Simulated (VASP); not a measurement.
# MgO (P6_3mc) in VASP: further runs

MgO is run at these levels: LDA; tasks: single point.

Program: VASP 6.6.1. These are calculated values, not measurements. Logs are shortened: lines on timing, memory, paths and dates and some standing lists are left out, and cuts for length are marked.

### 1 The cell of the first run

Symmetry: P6_3mc, No. 186, hexagonal system. The conventional cell has a = 3.254 Å, b = 3.254 Å, c = 5.148 Å, α = 90.00°, β = 90.00°, γ = 120.00°. Mg (site symmetry 3m) has 4 O at 1.95 to 2.06 Å within 2.6 Å. O (site symmetry 3m) has 4 Mg at 1.95 to 2.06 Å within 2.6 Å.

### 2 Single point, LDA

INCAR reads:

```
PREC = Accurate
ENCUT = 600
EDIFF = 1E-6
ISMEAR = 0
SIGMA = 0.05
LREAL = F
LASPH = T
NELM = 120
ALGO = Normal
ISIF = 2
LWAVE = F
LCHARG = F
NBANDS = 24
GGA_COMPAT = F
```

KPOINTS reads:

```
Automatic mesh
0
Gamma
  9 9 6
```

POSCAR reads:

```
MgO
1.0
    3.2544262524      0.0000000000      0.0000000000
   -1.6272131262      2.8184158093      0.0000000000
    0.0000000000      0.0000000000      5.1476234821
Mg O
2 2
Direct
    0.3333333333      0.6666666667      0.0021597400
    0.6666666667      0.3333333333      0.5021597400
    0.3333333333      0.6666666667      0.4024402600
    0.6666666667      0.3333333333      0.9024402600
```

Potentials or basis: VASP PAW LDA potentials, release 64 (Mg_sv, O).

Command:

```sh
> cat potpaw_LDA.64/Mg_sv/POTCAR potpaw_LDA.64/O/POTCAR > POTCAR
> mpirun -np 1 vasp_std > vasp.out
```

OUTCAR:

```text
PREC = Accurate
   ENCUT = 600
   EDIFF = 1E-6
   ISMEAR = 0
   LREAL = F
   LASPH = T
   NELM = 120
   ISIF = 2

 ion  position               nearest neighbor table
   1  0.333  0.667  0.002-   4 1.95   4 1.95   4 1.95   3 2.06
   2  0.667  0.333  0.502-   3 1.95   3 1.95   3 1.95   4 2.06
   3  0.333  0.667  0.402-   2 1.95   2 1.95   2 1.95   1 2.06
   4  0.667  0.333  0.902-   1 1.95   1 1.95   1 1.95   2 2.06

  LATTYP: Found a hexagonal cell.
 ALAT       =     3.2544262524
 C/A-ratio  =     1.5817299526

  Lattice vectors:

 A1 = (   3.2544262524,   0.0000000000,   0.0000000000)
 A2 = (  -1.6272131262,   2.8184158093,   0.0000000000)
 A3 = (   0.0000000000,   0.0000000000,   5.1476234821)

Analysis of symmetry for initial positions (statically):
=====================================================================
 Subroutine PRICEL returns:
 Original cell was already a primitive cell.

 Routine SETGRP: Setting up the symmetry group for a
 hexagonal supercell.

 Subroutine GETGRP returns: Found 12 space group operations
 (whereof  6 operations were pure point group operations)
 out of a pool of 24 trial point group operations.

The static configuration has the point symmetry C_3v.
 The point group associated with its full space group is C_6v.

Analysis of symmetry for dynamics (positions and initial velocities):
=====================================================================
 Subroutine PRICEL returns:
 Original cell was already a primitive cell.

 Routine SETGRP: Setting up the symmetry group for a
 hexagonal supercell.

 Subroutine GETGRP returns: Found 12 space group operations
 (whereof  6 operations were pure point group operations)
 out of a pool of 24 trial point group operations.

The dynamic configuration has the point symmetry C_3v.
 The point group associated with its full space group is C_6v.

 Subroutine INISYM returns: Found 12 space group operations
 (whereof  6 operations are pure point group operations),
 and found     1 'primitive' translations

----------------------------------------------------------------------------------------

                                     Primitive cell

  volume of cell :      47.2157

  direct lattice vectors                    reciprocal lattice vectors
     3.254426252  0.000000000  0.000000000     0.307273824  0.177404625  0.000000000
    -1.627213126  2.818415809  0.000000000     0.000000000  0.354809250  0.000000000
     0.000000000  0.000000000  5.147623482     0.000000000  0.000000000  0.194264402

  length of vectors
     3.254426252  3.254426252  5.147623482     0.354809250  0.354809250  0.194264402

  position of ions in fractional coordinates (direct lattice)
     0.333333333  0.666666667  0.002159740
     0.666666667  0.333333333  0.502159740
     0.333333333  0.666666667  0.402440260
     0.666666667  0.333333333  0.902440260

  ion indices of the primitive-cell ions
   primitive index   ion index
                 1           1
                 2           2
                 3           3
                 4           4

----------------------------------------------------------------------------------------

 KPOINTS: Automatic mesh

Automatic generation of k-mesh.
 Grid dimensions read from file:
 generate k-points for:    9    9    6

 Generating k-lattice:

  Cartesian coordinates                     Fractional coordinates (reciprocal lattice)
     0.034141536  0.019711625  0.000000000     0.111111111  0.000000000  0.000000000
     0.000000000  0.039423250  0.000000000     0.000000000  0.111111111  0.000000000
     0.000000000  0.000000000  0.032377400     0.000000000  0.000000000  0.166666667

  Length of vectors
     0.039423250  0.039423250  0.032377400

  Shift w.r.t. Gamma in fractional coordinates (k-lattice)
     0.000000000  0.000000000  0.000000000

 Subroutine IBZKPT returns following result:
 ===========================================

 Found     48 irreducible k-points:

 Following reciprocal coordinates:
            Coordinates               Weight
  0.000000  0.000000  0.000000      1.000000
  0.111111 -0.000000  0.000000      6.000000
  0.222222 -0.000000  0.000000      6.000000
  0.333333  0.000000  0.000000      6.000000
  0.444444 -0.000000  0.000000      6.000000
  0.111111  0.111111  0.000000      6.000000
[... 16 lines left out ...]
  0.333333  0.222222  0.166667     24.000000
  0.333333  0.333333  0.166667      4.000000
 [... further k-points ...]
   k-points           NKPTS =     48   k-points in BZ     NKDIM =     48   number of bands    NBANDS=     24
   number of dos      NEDOS =    301   number of ions     NIONS =      4
   total plane-waves  NPLWV =  32928
   dimension x,y,z NGX =    28 NGY =   28 NGZ =   42
   dimension x,y,z NGXF=    56 NGYF=   56 NGZF=   84
   ions per type =               2   2
   NGX,Y,Z   is equivalent  to a cutoff of  14.30, 14.30, 13.56 a.u.
   NGXF,Y,Z  is equivalent  to a cutoff of  28.61, 28.61, 27.13 a.u.
 SYSTEM =  unknown system
   PREC   = accura    normal or accurate (medium, high low for compatibility)
   ISTART =      0    job   : 0-new  1-cont  2-samecut
   ICHARG =      2    charge: 1-file 2-atom 10-const
   ISPIN  =      1    spin polarized calculation?
   LNONCOLLINEAR =      F non collinear calculations
   LSORBIT =      F    spin-orbit coupling
   LASPH  =      T    aspherical Exc in radial PAW
   ENCUT  =  600.0 eV  44.10 Ry    6.64 a.u.   6.50  6.50 10.28*2*pi/ulx,y,z
   NELM   =    120;   NELMIN=  2; NELMDL= -5     # of ELM steps
   EDIFF  = 0.1E-05   stopping-criterion for ELM
   LREAL  =      F    real-space projection
   EDIFFG = 0.1E-04   stopping-criterion for IOM
   NSW    =      0    number of steps for IOM
   IBRION =     -1    ionic relax: 0-MD 1-quasi-New 2-CG
   NFREE  =      0    steps in history (QN), initial steepest desc. (CG)
   ISIF   =      2    stress and relaxation
   ISYM   =      2    0-nonsym 1-usesym 2-fastsym
   POTIM  = 0.5000    time-step for ionic-motion
   TEBEG  =    0.0;   TEEND  =   0.0 temperature during run
   PSTRESS=    0.0 pullay stress
   NELECT =      32.0000    total number of electrons
   NUPDOWN=      -1.0000    fix difference up-down
   EMIN   =  10.00;   EMAX   =-10.00  energy-range for DOS
   EFERMI =   0.00;   METHOD = LEGACY
   ISMEAR =     0;   SIGMA  =   0.05  broadening in eV -4-tet -1-fermi 0-gaus
   EFERMI_NEDOS =   21; number of points for ismear=-14 and -15
   IALGO  =     38    algorithm
   IMIX   =      4    mixing-type and parameters
     AMIX     =   0.40;   BMIX     =  1.00
     AMIX_MAG =   1.60;   BMIX_MAG =  1.00
  volume/ion in A,a.u.               =      11.80        79.66
  Fermi-wavevector in a.u.,A,eV,Ry     =   1.438013  2.717450 28.135224  2.067881
  Thomas-Fermi vector in A             =   2.557027
   LORBIT       =      0    0 simple, 1 ext, 2 COOP (PROOUT), +10 PAW based schemes
   GGA     = CA    functional components
   LHFCALC =     F    Hartree Fock is set to
   AEXX    =    0.0000 exact exchange contribution
   IVDW    =     0    specifies the selected vdW correction
   LEPSILON=     F    determine dielectric tensor
   LRPA    =     F    only Hartree local field effects (RPA)
 non-spin polarized calculation
 Gauss-broadening in eV      SIGMA  =   0.05
  energy-cutoff  :      600.00
  volume of cell :       47.22
 maximum number of plane-waves:      1640
 NGX is ok and might be reduce to    28
   NGX = 13   NGY = 13   NGZ = 21

 number of electron      31.9999995 magnetization

 Free energy of the ion-electron system (eV)
  ---------------------------------------------------
  ext. energy  EPLUGINS =         0.00000000
  ---------------------------------------------------
  free energy    TOTEN  =       -25.87251488 eV

  energy without entropy =      -25.87251488  energy(sigma->0) =      -25.87251488

 E-fermi :   0.7343     XC(G=0): -10.5368

 val. band max:        0.4957289812   @ k =   0.0000   0.0000   0.0000
 cond. band min:       3.9491457488   @ k =   0.0000   0.0000   0.0000
 fundamental gap:      3.4534167677
 Fermi energy:         0.7343277254

 k-point     1 :       0.0000    0.0000    0.0000
  band No.  band energies     occupation
      1     -70.2847      2.00000
      2     -70.2810      2.00000
      3     -37.8323      2.00000
      4     -37.7877      2.00000
      5     -37.7750      2.00000
      6     -37.7750      2.00000
[... 16 lines left out ...]
     23      17.0269      0.00000
     24      17.0269      0.00000

 k-point     2 :       0.1111   -0.0000    0.0000
  band No.  band energies     occupation
      1     -70.2844      2.00000
      2     -70.2809      2.00000
      3     -37.8307      2.00000
      4     -37.7884      2.00000
      5     -37.7789      2.00000
      6     -37.7761      2.00000
[... 16 lines left out ...]
     23      16.5739      0.00000
     24      16.9803      0.00000

 k-point     3 :       0.2222   -0.0000    0.0000
  band No.  band energies     occupation
      1     -70.2836      2.00000
      2     -70.2806      2.00000
      3     -37.8265      2.00000
      4     -37.7907      2.00000
      5     -37.7885      2.00000
      6     -37.7824      2.00000
[... 16 lines left out ...]
     23      15.3545      0.00000
     24      16.0221      0.00000

 k-point     4 :       0.3333    0.0000    0.0000
  band No.  band energies     occupation
      1     -70.2825      2.00000
      2     -70.2803      2.00000
      3     -37.8208      2.00000
      4     -37.7993      2.00000
      5     -37.7955      2.00000
      6     -37.7926      2.00000
[... 16 lines left out ...]
     23      14.8667      0.00000
     24      16.2300      0.00000

 k-point     5 :       0.4444   -0.0000    0.0000
  band No.  band energies     occupation
      1     -70.2817      2.00000
      2     -70.2802      2.00000
      3     -37.8163      2.00000
      4     -37.8057      2.00000
      5     -37.8027      2.00000
      6     -37.7966      2.00000
[... 16 lines left out ...]
     23      14.4886      0.00000
     24      16.5017      0.00000

 k-point     6 :       0.1111    0.1111    0.0000
  band No.  band energies     occupation
      1     -70.2839      2.00000
      2     -70.2807      2.00000
      3     -37.8278      2.00000
      4     -37.7899      2.00000
      5     -37.7849      2.00000
      6     -37.7808      2.00000
[... 16 lines left out ...]
     23      15.4958      0.00000
     24      16.2436      0.00000
[... 379 lines left out ...]
 k-point    21 :       0.4444    0.1111    0.1667
  band No.  band energies     occupation
      1     -70.2814      2.00000
      2     -70.2804      2.00000
      3     -37.8174      2.00000
      4     -37.8086      2.00000
      5     -37.8013      2.00000
      6     -37.7939      2.00000
[... 16 lines left out ...]
     23      14.2186      0.00000
     24      16.4768      0.00000

 k-point    22 :       0.2222    0.2222    0.1667
  band No.  band energies     occupation
      1     -70.2818      2.00000
      2     -70.2803      2.00000
      3     -37.8182      2.00000
      4     -37.8042      2.00000
      5     -37.7960      2.00000
      6     -37.7924      2.00000
[... 16 lines left out ...]
     23      14.0968      0.00000
     24      16.9730      0.00000

 k-point    23 :       0.3333    0.2222    0.1667
  band No.  band energies     occupation
      1     -70.2812      2.00000
      2     -70.2803      2.00000
      3     -37.8151      2.00000
      4     -37.8083      2.00000
      5     -37.7983      2.00000
      6     -37.7941      2.00000
[... 16 lines left out ...]
     23      13.8482      0.00000
     24      16.9656      0.00000

 k-point    24 :       0.3333    0.3333    0.1667
  band No.  band energies     occupation
      1     -70.2806      2.00000
      2     -70.2806      2.00000
      3     -37.8111      2.00000
      4     -37.8111      2.00000
      5     -37.7957      2.00000
      6     -37.7941      2.00000
[... 16 lines left out ...]
     23      13.7511      0.00000
     24      17.9103      0.00000

 [... further k-points ...]
[... 5 lines left out ...]
  --------------------------------------------------------------------------------------
  -------------------------------------------------------------------------------------
  Total       -0.0611293     -0.0611293     -2.5367115      0.0000000      0.0000000      0.0000000
  in kB       -2.0743119     -2.0743119    -86.0786372      0.0000000      0.0000000      0.0000000
  external PRESSURE =     -30.0757537 kB  Pullay stress =       0.0000000 kB

 VOLUME and BASIS-vectors are now :
 -----------------------------------------------------------------------------
  energy-cutoff  :      600.00
  volume of cell :       47.22
      direct lattice vectors                 reciprocal lattice vectors
     3.254426252  0.000000000  0.000000000     0.307273824  0.177404625  0.000000000
    -1.627213126  2.818415809  0.000000000     0.000000000  0.354809250  0.000000000
     0.000000000  0.000000000  5.147623482     0.000000000  0.000000000  0.194264402

 POSITION                                       TOTAL-FORCE (eV/Angst)
 -----------------------------------------------------------------------------------
     -0.00000      1.87894      0.01112         0.000000     -0.000000      0.436347
      1.62721      0.93947      2.58493         0.000000      0.000000      0.436347
     -0.00000      1.87894      2.07161        -0.000000     -0.000000     -0.436347
      1.62721      0.93947      4.64542         0.000000      0.000000     -0.436347
 -----------------------------------------------------------------------------------
    total drift:                               -0.000001     -0.000001      0.001495

  FREE ENERGIE OF THE ION-ELECTRON SYSTEM (eV)
  ---------------------------------------------------
  free  energy   TOTEN  =       -25.8725148815 eV

  energy  without entropy=      -25.8725148815  energy(sigma->0) =      -25.87251488
```

Wall time 50 s (1 thread of Intel Xeon Platinum 8488C (Sapphire Rapids), shared host); peak memory 0.18 GiB.

Results:

```
Free energy            : -25.8725 eV
Pressure               : -3.0 GPa
Largest force          : 0.436 eV/Å
Band gap on the k mesh : 3.45 eV, direct
```

Forces in eV/Å, atoms in the order of the input:
```
Mg   0.000  0.000  0.436
Mg   0.000  0.000  0.436
O    0.000  0.000 -0.436
O    0.000  0.000 -0.436
```

Levels at points of the mesh, in eV from the valence-band top:
| k point | band 14 | band 15 | band 16 | band 17 | band 18 | band 19 |
| --- | --- | --- | --- | --- | --- | --- |
| (0.00, 0.00, 0.00) | -0.35 | -0.35 | 0.00 | 3.45 | 8.50 | 9.96 |
| (0.00, 0.00, 0.50) | -0.49 | -0.49 | -0.49 | 5.93 | 5.93 | 12.74 |

Caveat: the cutoff is under 1.25 times the usual one of these potentials, so pressure, stress and relaxed cells hold a basis-set (Pulay) error. A k mesh can miss the band edges.

(Part 1 of 2 ends here.)

Checking the settings:

There is a fault in the input of the VASP run above. ENCUT = 600 eV leaves little margin over the default cutoff (ENMAX) of the Mg_sv potential. An incomplete basis shows most in the stress, where it acts as a false pressure (Pulay stress), and so also in a relaxed cell. The usual choice for stresses is about 1.3 times the largest ENMAX.

So the calculation was run again with this line in the INCAR, and nothing else changed:

```
ENCUT = 650
```

|  | first run | second run |
| --- | --- | --- |
| pressure (GPa) | -3.01 | -3.32 |
| gap on the k mesh (eV) | 3.45 | 3.45 |
| largest force on an atom, counting any that are held fixed (eV/Å) | 0.436 | 0.437 |

With the change the pressure falls by 0.31 GPa. As far as this setting goes, the second run's values are the better ones. The other settings and the input cell are as before, and weren't tested.

Both runs used VASP 6.6.1, the later one in a build with local bug fixes that don't change this comparison. The second took 22 s on one core of an Intel Xeon 6975P-C, on a shared host.
